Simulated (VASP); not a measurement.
# Si3C (Pmmm) in VASP: notebook

The runs below take Si3C through single point, relaxation of cell and atoms, with PBE.

Everything below comes from runs of VASP 6.6.1. Logs are shortened: lines on timing, memory, paths and dates and some standing lists are left out, and cuts for length are marked.

**1. The cell of the first run**

The structure is orthorhombic, space group Pmmm (No. 47). The conventional cell has a = 2.743 Å, b = 3.880 Å, c = 5.487 Å, α = 90.00°, β = 90.00°, γ = 90.00°. Within 3.6 Å of Si (site symmetry mm2) lie 8 Si at 2.74 Å and 4 C at 2.74 Å. Within 3.6 Å of Si (site symmetry mmm) lie 10 Si at 2.74 Å and 2 C at 2.74 Å. Within 3.6 Å of C (site symmetry mmm) lie 2 C at 2.74 Å and 10 Si at 2.74 Å.

**2. Single point, PBE**

Contents of INCAR:

```
SYSTEM = Si3C
PREC = Accurate
ENCUT = 520
EDIFF = 1E-6
ISMEAR = 0
SIGMA = 0.1
LREAL = .False.
LASPH = .True.
NELM = 80
ALGO = Normal
ISIF = 2
LWAVE = .False.
LCHARG = .False.
GGA = PE
NBANDS = 16
```

Contents of KPOINTS:

```
regular mesh
0
Gamma
  6 4 4
  0 0 0
```

Contents of POSCAR:

```
Si3C
1.0
    2.7434356100      0.0000000000      0.0000000000
    0.0000000000      3.8798038500      0.0000000000
    0.0000000000      0.0000000000      5.4868712200
Si C
3 1
Direct
    0.0000000000      0.0000000000      0.7500000000
    0.5000000000      0.5000000000      0.0000000000
    0.0000000000      0.0000000000      0.2500000000
    0.5000000000      0.5000000000      0.5000000000
```

Potentials or basis: VASP PAW PBE potentials, release 64 (Si, C).

On the command line:

```
$ cat potpaw_PBE.64/Si/POTCAR potpaw_PBE.64/C/POTCAR > POTCAR
$ mpirun -np 1 vasp_std > vasp.out
```

OUTCAR:

```text
SYSTEM = Si3C
   PREC = Accurate
   ENCUT = 520
   EDIFF = 1E-6
   ISMEAR = 0
   LREAL = .False.
   LASPH = .True.
   NELM = 80
   ISIF = 2
   GGA = PE

 ion  position               nearest neighbor table
   1  0.000  0.000  0.750-   3 2.74   3 2.74   2 2.74   2 2.74   2 2.74   2 2.74
   2  0.500  0.500  0.000-   1 2.74   3 2.74   1 2.74   3 2.74   1 2.74   3 2.74   1 2.74   3 2.74

   3  0.000  0.000  0.250-   1 2.74   1 2.74   2 2.74   2 2.74   2 2.74   2 2.74
   4  0.500  0.500  0.500-

  LATTYP: Found a simple orthorhombic cell.
 ALAT       =     2.7434356100
 B/A-ratio  =     1.4142135634
 C/A-ratio  =     2.0000000000

  Lattice vectors:

 A1 = (   2.7434356100,   0.0000000000,   0.0000000000)
 A2 = (   0.0000000000,   3.8798038500,   0.0000000000)
 A3 = (   0.0000000000,   0.0000000000,   5.4868712200)

Analysis of symmetry for initial positions (statically):
=====================================================================
 Subroutine PRICEL returns:
 Original cell was already a primitive cell.

 Routine SETGRP: Setting up the symmetry group for a
 simple orthorhombic supercell.

 Subroutine GETGRP returns: Found  8 space group operations
 (whereof  8 operations were pure point group operations)
 out of a pool of  8 trial point group operations.

The static configuration has the point symmetry D_2h.

Analysis of symmetry for dynamics (positions and initial velocities):
=====================================================================
 Subroutine PRICEL returns:
 Original cell was already a primitive cell.

 Routine SETGRP: Setting up the symmetry group for a
 simple orthorhombic supercell.

 Subroutine GETGRP returns: Found  8 space group operations
 (whereof  8 operations were pure point group operations)
 out of a pool of  8 trial point group operations.

The dynamic configuration has the point symmetry D_2h.

 Subroutine INISYM returns: Found  8 space group operations
 (whereof  8 operations are pure point group operations),
 and found     1 'primitive' translations

----------------------------------------------------------------------------------------

                                     Primitive cell

  volume of cell :      58.4022

  direct lattice vectors                    reciprocal lattice vectors
     2.743435610  0.000000000  0.000000000     0.364506459  0.000000000  0.000000000
     0.000000000  3.879803850  0.000000000     0.000000000  0.257744989  0.000000000
     0.000000000  0.000000000  5.486871220     0.000000000  0.000000000  0.182253230

  length of vectors
     2.743435610  3.879803850  5.486871220     0.364506459  0.257744989  0.182253230

  position of ions in fractional coordinates (direct lattice)
     0.000000000  0.000000000  0.750000000
     0.500000000  0.500000000  0.000000000
     0.000000000  0.000000000  0.250000000
     0.500000000  0.500000000  0.500000000

  ion indices of the primitive-cell ions
   primitive index   ion index
                 1           1
                 2           2
                 3           3
                 4           4

----------------------------------------------------------------------------------------

 KPOINTS: regular mesh

Automatic generation of k-mesh.
 Grid dimensions read from file:
 generate k-points for:    6    4    4

 Generating k-lattice:

  Cartesian coordinates                     Fractional coordinates (reciprocal lattice)
     0.060751077  0.000000000  0.000000000     0.166666667  0.000000000  0.000000000
     0.000000000  0.064436247  0.000000000     0.000000000  0.250000000  0.000000000
     0.000000000  0.000000000  0.045563307     0.000000000  0.000000000  0.250000000

  Length of vectors
     0.060751077  0.064436247  0.045563307

  Shift w.r.t. Gamma in fractional coordinates (k-lattice)
     0.000000000  0.000000000  0.000000000

 Subroutine IBZKPT returns following result:
 ===========================================

 Found     36 irreducible k-points:

 Following reciprocal coordinates:
            Coordinates               Weight
  0.000000  0.000000  0.000000      1.000000
  0.166667  0.000000  0.000000      2.000000
  0.333333  0.000000  0.000000      2.000000
  0.500000  0.000000  0.000000      1.000000
  0.000000  0.250000  0.000000      2.000000
  0.166667  0.250000  0.000000      4.000000
[... 16 lines left out ...]
  0.333333  0.500000  0.250000      4.000000
  0.500000  0.500000  0.250000      2.000000
 [... further k-points ...]
   k-points           NKPTS =     36   k-points in BZ     NKDIM =     36   number of bands    NBANDS=     16
   number of dos      NEDOS =    301   number of ions     NIONS =      4
   total plane-waves  NPLWV =  25200
   dimension x,y,z NGX =    20 NGY =   30 NGZ =   42
   dimension x,y,z NGXF=    40 NGYF=   60 NGZF=   84
   ions per type =               3   1
   NGX,Y,Z   is equivalent  to a cutoff of  12.12, 12.85, 12.73 a.u.
   NGXF,Y,Z  is equivalent  to a cutoff of  24.24, 25.71, 25.45 a.u.
 SYSTEM =  Si3C
   PREC   = accura    normal or accurate (medium, high low for compatibility)
   ISTART =      0    job   : 0-new  1-cont  2-samecut
   ICHARG =      2    charge: 1-file 2-atom 10-const
   ISPIN  =      1    spin polarized calculation?
   LNONCOLLINEAR =      F non collinear calculations
   LSORBIT =      F    spin-orbit coupling
   LASPH  =      T    aspherical Exc in radial PAW
   ENCUT  =  520.0 eV  38.22 Ry    6.18 a.u.   5.10  7.21 10.20*2*pi/ulx,y,z
   NELM   =     80;   NELMIN=  2; NELMDL= -5     # of ELM steps
   EDIFF  = 0.1E-05   stopping-criterion for ELM
   LREAL  =      F    real-space projection
[... 7 lines left out ...]
   TEBEG  =    0.0;   TEEND  =   0.0 temperature during run
   PSTRESS=    0.0 pullay stress
   NELECT =      16.0000    total number of electrons
   NUPDOWN=      -1.0000    fix difference up-down
   EMIN   =  10.00;   EMAX   =-10.00  energy-range for DOS
   EFERMI =   0.00;   METHOD = LEGACY
   ISMEAR =     0;   SIGMA  =   0.10  broadening in eV -4-tet -1-fermi 0-gaus
   EFERMI_NEDOS =   21; number of points for ismear=-14 and -15
   IALGO  =     38    algorithm
   IMIX   =      4    mixing-type and parameters
     AMIX     =   0.40;   BMIX     =  1.00
     AMIX_MAG =   1.60;   BMIX_MAG =  1.00
  volume/ion in A,a.u.               =      14.60        98.53
  Fermi-wavevector in a.u.,A,eV,Ry     =   1.063257  2.009265 15.381606  1.130516
  Thomas-Fermi vector in A             =   2.198736
   LORBIT       =      0    0 simple, 1 ext, 2 COOP (PROOUT), +10 PAW based schemes
   GGA     = PE    functional components
   LHFCALC =     F    Hartree Fock is set to
   AEXX    =    0.0000 exact exchange contribution
   IVDW    =     0    specifies the selected vdW correction
   LEPSILON=     F    determine dielectric tensor
   LRPA    =     F    only Hartree local field effects (RPA)
 non-spin polarized calculation
 Gauss-broadening in eV      SIGMA  =   0.10
  energy-cutoff  :      520.00
  volume of cell :       58.40
 maximum number of plane-waves:      1606
   NGX = 11   NGY = 15   NGZ = 21

 number of electron      15.9999998 magnetization

 Free energy of the ion-electron system (eV)
  ---------------------------------------------------
  ext. energy  EPLUGINS =         0.00000000
  ---------------------------------------------------
  free energy    TOTEN  =       -19.15149011 eV

  energy without entropy =      -19.13020899  energy(sigma->0) =      -19.14084955

 E-fermi :   7.9684     XC(G=0): -10.8059

 val. band max:        7.9626767864   @ k =   0.1667   0.2500   0.2500
 cond. band min:       7.9816475497   @ k =   0.1667   0.0000   0.5000
 fundamental gap:      0.0189707633
 Fermi energy:         7.9683552409

 k-point     1 :       0.0000    0.0000    0.0000
  band No.  band energies     occupation
      1      -5.9431      2.00000
      2      -1.9242      2.00000
      3      -0.9219      2.00000
      4       3.0239      2.00000
      5       3.1821      2.00000
      6       6.9099      2.00000
[... 8 lines left out ...]
     15      15.9329      0.00000
     16      16.2150      0.00000

 k-point     2 :       0.1667    0.0000    0.0000
  band No.  band energies     occupation
      1      -5.4311      2.00000
      2      -1.4889      2.00000
      3      -0.4033      2.00000
      4       3.3524      2.00000
      5       3.6692      2.00000
      6       6.7156      2.00000
[... 8 lines left out ...]
     15      14.7260      0.00000
     16      15.1523      0.00000

 k-point     3 :       0.3333    0.0000    0.0000
  band No.  band energies     occupation
      1      -3.9243      2.00000
      2      -0.3551      2.00000
      3       1.1314      2.00000
      4       2.3566      2.00000
      5       4.7901      2.00000
      6       5.1010      2.00000
[... 8 lines left out ...]
     15      12.2806      0.00000
     16      15.3707      0.00000

 k-point     4 :       0.5000    0.0000    0.0000
  band No.  band energies     occupation
      1      -1.9320      2.00000
      2      -1.0406      2.00000
      3       1.7156      2.00000
      4       3.2253      2.00000
      5       3.3421      2.00000
      6       4.1730      2.00000
[... 8 lines left out ...]
     15      13.4609      0.00000
     16      13.6884      0.00000
[... 324 lines left out ...]
 k-point    22 :       0.1667    0.5000    0.2500
  band No.  band energies     occupation
      1      -3.0828      2.00000
      2      -2.7225      2.00000
      3      -1.0099      2.00000
      4      -0.2252      2.00000
      5       3.8700      2.00000
      6       4.3697      2.00000
[... 8 lines left out ...]
     15      14.8541      0.00000
     16      15.2927      0.00000

 k-point    23 :       0.3333    0.5000    0.2500
  band No.  band energies     occupation
      1      -1.8342      2.00000
      2      -1.1595      2.00000
      3       0.3369      2.00000
      4       1.3197      2.00000
      5       4.4314      2.00000
      6       5.0026      2.00000
[... 8 lines left out ...]
     15      14.3853      0.00000
     16      14.5457      0.00000

 k-point    24 :       0.5000    0.5000    0.2500
  band No.  band energies     occupation
      1      -0.7384      2.00000
      2       1.0791      2.00000
      3       1.8226      2.00000
      4       2.0479      2.00000
      5       2.4930      2.00000
      6       3.6443      2.00000
[... 8 lines left out ...]
     15      14.3369      0.00000
     16      14.4897      0.00000

 [... further k-points ...]
[... 5 lines left out ...]
  --------------------------------------------------------------------------------------
  -------------------------------------------------------------------------------------
  Total       -2.9175782     -4.7714195     -5.0550687     -0.0000000      0.0000000      0.0000000
  in kB      -80.0393906   -130.8967538   -138.6782434     -0.0000000      0.0000000      0.0000000
  external PRESSURE =    -116.5381292 kB  Pullay stress =       0.0000000 kB

 VOLUME and BASIS-vectors are now :
 -----------------------------------------------------------------------------
  energy-cutoff  :      520.00
  volume of cell :       58.40
      direct lattice vectors                 reciprocal lattice vectors
     2.743435610  0.000000000  0.000000000     0.364506459  0.000000000  0.000000000
     0.000000000  3.879803850  0.000000000     0.000000000  0.257744989  0.000000000
     0.000000000  0.000000000  5.486871220     0.000000000  0.000000000  0.182253230

 POSITION                                       TOTAL-FORCE (eV/Angst)
 -----------------------------------------------------------------------------------
      0.00000      0.00000      4.11515         0.000000      0.000000     -1.185161
      1.37172      1.93990      0.00000         0.000000      0.000000      0.000000
      0.00000      0.00000      1.37172         0.000000      0.000000      1.185161
      1.37172      1.93990      2.74344         0.000000      0.000000      0.000000
 -----------------------------------------------------------------------------------
    total drift:                                0.000000      0.000000      0.000000

  FREE ENERGIE OF THE ION-ELECTRON SYSTEM (eV)
  ---------------------------------------------------
  free  energy   TOTEN  =       -19.1514901127 eV

  energy  without entropy=      -19.1302089922  energy(sigma->0) =      -19.14084955
```

It took 19 s on 1 thread of Intel Xeon Platinum 8488C (Sapphire Rapids), shared host; peak memory 0.17 GiB.

What came out:

```yaml
Free_energy: -19.1515 eV
Pressure: -11.7 GPa
Largest_force: 1.185 eV/Å
Band_gap_on_the_k_mesh: zero (bands 8 and 9 overlap by 5.17 eV)
```

Forces on the atoms (eV/Å):
```
Si   0.000  0.000 -1.185
Si   0.000  0.000  0.000
Si   0.000  0.000  1.185
C    0.000  0.000  0.000
```

Stress tensor (GPa, compression positive):
```
 -8.00   0.00   0.00
  0.00 -13.09   0.00
  0.00   0.00 -13.87
```

Caveat: the k points lie up to 0.40 Å⁻¹ apart, too coarse for converged energies and pressures of a metal; forces of over 1 eV/Å act on the atoms, so gaps and moduli don't describe the material at rest.

**3. Relaxation of cell and atoms, PBE**

Contents of INCAR:

```
SYSTEM = Si3C
ALGO = Normal
EDIFF = 1E-6
EDIFFG = -0.04
ENCUT = 600
GGA = PE
IBRION = 2
ISIF = 3
ISMEAR = 0
LASPH = .TRUE.
LCHARG = .FALSE.
LREAL = .FALSE.
LWAVE = .FALSE.
NELM = 60
NSW = 90
PREC = Accurate
SIGMA = 0.1
```

Contents of KPOINTS:

```
k-points
0
G
  6 4 4
  0 0 0
```

POSCAR is that of step 2.

Potentials or basis: VASP PAW PBE potentials, release 64 (Si, C).

On the command line:

```
$ cat potpaw_PBE.64/Si/POTCAR potpaw_PBE.64/C/POTCAR > POTCAR
$ mpirun -np 1 vasp_std > vasp.out
```

OUTCAR:

```text
SYSTEM = Si3C
   EDIFF = 1E-6
   EDIFFG = -0.04
   ENCUT = 600
   GGA = PE
   IBRION = 2
   ISIF = 3
   ISMEAR = 0
   LASPH = .TRUE.
   LREAL = .FALSE.
   NELM = 60
   NSW = 90
   PREC = Accurate

 ion  position               nearest neighbor table
   1  0.000  0.000  0.750-   3 2.74   3 2.74   2 2.74   2 2.74   2 2.74   2 2.74
   2  0.500  0.500  0.000-   1 2.74   3 2.74   1 2.74   3 2.74   1 2.74   3 2.74   1 2.74   3 2.74

   3  0.000  0.000  0.250-   1 2.74   1 2.74   2 2.74   2 2.74   2 2.74   2 2.74
   4  0.500  0.500  0.500-

  LATTYP: Found a simple orthorhombic cell.
 ALAT       =     2.7434356100
 B/A-ratio  =     1.4142135634
 C/A-ratio  =     2.0000000000

  Lattice vectors:

 A1 = (   2.7434356100,   0.0000000000,   0.0000000000)
 A2 = (   0.0000000000,   3.8798038500,   0.0000000000)
 A3 = (   0.0000000000,   0.0000000000,   5.4868712200)

Analysis of symmetry for initial positions (statically):
=====================================================================
 Subroutine PRICEL returns:
 Original cell was already a primitive cell.

 Routine SETGRP: Setting up the symmetry group for a
 simple orthorhombic supercell.

 Subroutine GETGRP returns: Found  8 space group operations
 (whereof  8 operations were pure point group operations)
 out of a pool of  8 trial point group operations.

The static configuration has the point symmetry D_2h.

Analysis of symmetry for dynamics (positions and initial velocities):
[... 289 lines left out ...]
      4       7.0959      2.00000
      5       7.8175      2.00000
      6       8.2703      2.00000
      7      10.0864      0.00000
      8      11.1954      0.00000
      9      12.4252      0.00000
     10      12.5008      0.00000
     11      13.6019      0.00000
     12      14.2994      0.00000
[... 333 lines left out ...]
      1       0.1740      2.00000
      2       2.4597      2.00000
      3       2.7625      2.00000
      4       2.8830      2.00000
      5       4.1499      2.00000
      6       5.1100      2.00000
      7       5.2206      2.00000
      8       5.2240      2.00000
      9       7.7872      2.00000
     10       9.2535      1.99366
     11       9.4782      0.65489
     12       9.6593      0.00263

 [... further k-points ...]

[... ionic steps 4 to 23 ...]

--------------------------------------- Ionic step       24  -------------------------------------------

 number of electron      16.0000000 magnetization

------------------------ aborting loop because EDIFF is reached ----------------------------------------
[... 71 lines left out ...]
--------------------------------------- Ionic step       26  -------------------------------------------

 number of electron      16.0000000 magnetization

 Free energy of the ion-electron system (eV)
  ---------------------------------------------------
  ext. energy  EPLUGINS =         0.00000000
  ---------------------------------------------------
  free energy    TOTEN  =       -20.87520995 eV

  energy without entropy =      -20.86435165  energy(sigma->0) =      -20.86978080

 E-fermi :  10.7711     XC(G=0): -11.7673

 val. band max:       10.7317930022   @ k =   0.1667   0.2500   0.2500
 cond. band min:      10.7837396108   @ k =   0.5000   0.5000   0.2500
 fundamental gap:      0.0519466086
 Fermi energy:        10.7711259314

 k-point     1 :       0.0000    0.0000    0.0000
  band No.  band energies     occupation
      1      -5.5002      2.00000
      2      -1.3059      2.00000
      3      -0.7336      2.00000
      4       8.6732      2.00000
      5       9.1729      2.00000
      6       9.9408      2.00000
      7      10.6063      1.98028
      8      12.7034      0.00000
      9      14.3073      0.00000
     10      14.7616      0.00000
     11      15.3395      0.00000
     12      15.7987      0.00000
[... 376 lines left out ...]
  FREE ENERGIE OF THE ION-ELECTRON SYSTEM (eV)
  ---------------------------------------------------
  free  energy   TOTEN  =       -20.8752099543 eV

  energy  without entropy=      -20.8643516478  energy(sigma->0) =      -20.86978080

 reached required accuracy - stopping structural energy minimisation
```

Wall time 3.9 min (1 thread of Intel Xeon Platinum 8488C (Sapphire Rapids), shared host); peak memory 0.2 GiB.

Results:

| Item | Value |
| --- | --- |
| Free energy | -20.8752 eV |
| Relaxed volume | 11.58 Å³/atom |
| Relaxed cell | a = 2.814 Å, b = 2.726 Å, c = 6.038 Å, α = 90.00°, β = 90.00°, γ = 90.00° |
| Space group after relaxing (to 0.1 Å) | P4/mmm (No. 123) |
| Energy gained by relaxing | 430.9 meV/atom |
| Ionic steps | 26 |
| Pressure after relaxing | -0.1 GPa |
| Largest force after relaxing | 0.010 eV/Å |

Forces on the atoms (eV/Å):
```
Si   0.000  0.000 -0.010
Si   0.000  0.000  0.000
Si   0.000  0.000  0.010
C    0.000  0.000  0.000
```

The path:
```tsv
step	energy change (eV)	largest force (eV/Å)	pressure (GPa)	volume (Å³)
1	0.0000	1.1850	-11.66	58.40
2	-0.6083	1.3344	-1.61	49.86
3	-0.6576	0.9708	4.94	47.05
4	-0.7131	1.5712	9.09	45.72
5	-0.7672	0.4982	6.08	46.30
6	-0.9263	0.1849	-0.51	48.68
7	-0.9546	0.3640	-2.57	49.54
8	-0.9955	0.9414	-6.32	51.21
9	-1.0393	1.2353	-11.42	54.36
10	-1.0245	1.1366	-8.16	52.21
11	-1.1407	1.2556	-8.41	52.37
12	-1.1802	0.3207	-9.24	52.50
13	-1.2174	0.8007	-9.32	52.50
14	-1.3243	0.4243	-7.15	51.03
15	-1.4634	0.0858	-1.40	47.96
16	-1.1012	2.2796	19.95	42.10
17	-1.4756	0.2500	0.60	47.17
18	-1.5576	0.0804	2.21	46.36
19	-1.5680	0.1049	3.08	46.04
20	-1.5990	0.2885	3.97	45.40
21	-1.6618	0.6512	6.93	44.08
22	-1.7073	0.4743	1.10	45.62
23	-1.7125	0.2034	2.49	45.23
24	-1.7228	0.0327	0.74	45.97
25	-1.7233	0.0122	0.28	46.18
26	-1.7237	0.0098	-0.06	46.32
```

Final structure:
```xyz
4
Lattice="2.8136 0.0000 0.0000 0.0000 2.7264 0.0000 0.0000 0.0000 6.0379" Properties=species:S:1:pos:R:3 pbc="T T T"
Si    0.0000    0.0000    4.2542
Si    1.4068    1.3632    0.0000
Si    0.0000    0.0000    1.7837
C     1.4068    1.3632    3.0190
```

Caveat: the k points lie up to 0.58 Å⁻¹ apart in the final cell; the volume moved by over 15 % at a fixed basis, so the end points are rough; the highest band isn't always empty, so the run may have too few bands.

The «fundamental gap» in VASP's log is the distance between the sampled levels on either side of the Fermi energy, which even a metal has on a finite mesh.

Checking the settings:

The output of one of the VASP runs behind these results (Si3C, PBE, 6×4×4 mesh) holds a warning:

```
Your highest band is occupied at some k-points! Unless you are
performing a calculation for an insulator or semiconductor, without
unoccupied bands, you have included TOO FEW BANDS!! Please increase
the parameter NBANDS in file INCAR to ensure that the highest band
is unoccupied at all k-points. It is always recommended to include
a few unoccupied bands to accelerate the convergence of
molecular-dynamics runs (even for insulators or semiconductors),
since the presence of unoccupied bands improves wavefunction
prediction and helps to suppress 'band-crossings'.
```

With 12 bands the highest one wasn't always empty. A run without an empty band can't tell whether further states should be occupied, and if they should, its results are off.

So the calculation was run again with this line in the INCAR, and nothing else changed:

```
NBANDS = 18
```

The warning no longer appears.

|  | first run | second run |
| --- | --- | --- |
| energy per atom, σ → 0 (eV) | -5.2174 | -5.2185 |
| relaxed volume per atom (Å³) | 11.58 | 11.51 |
| relaxed length of the first cell vector (Å) | 2.814 | 2.775 |
| relaxed length of the second cell vector (Å) | 2.726 | 2.732 |
| relaxed length of the third cell vector (Å) | 6.038 | 6.073 |

The relaxed cell differs a little between the runs, which may also reflect where each relaxation stopped.

Both runs used VASP 6.6.1, the later one in a build with local bug fixes that don't change this comparison. The second took 242 s on one core of an Intel Xeon 6975P-C, on a shared host.
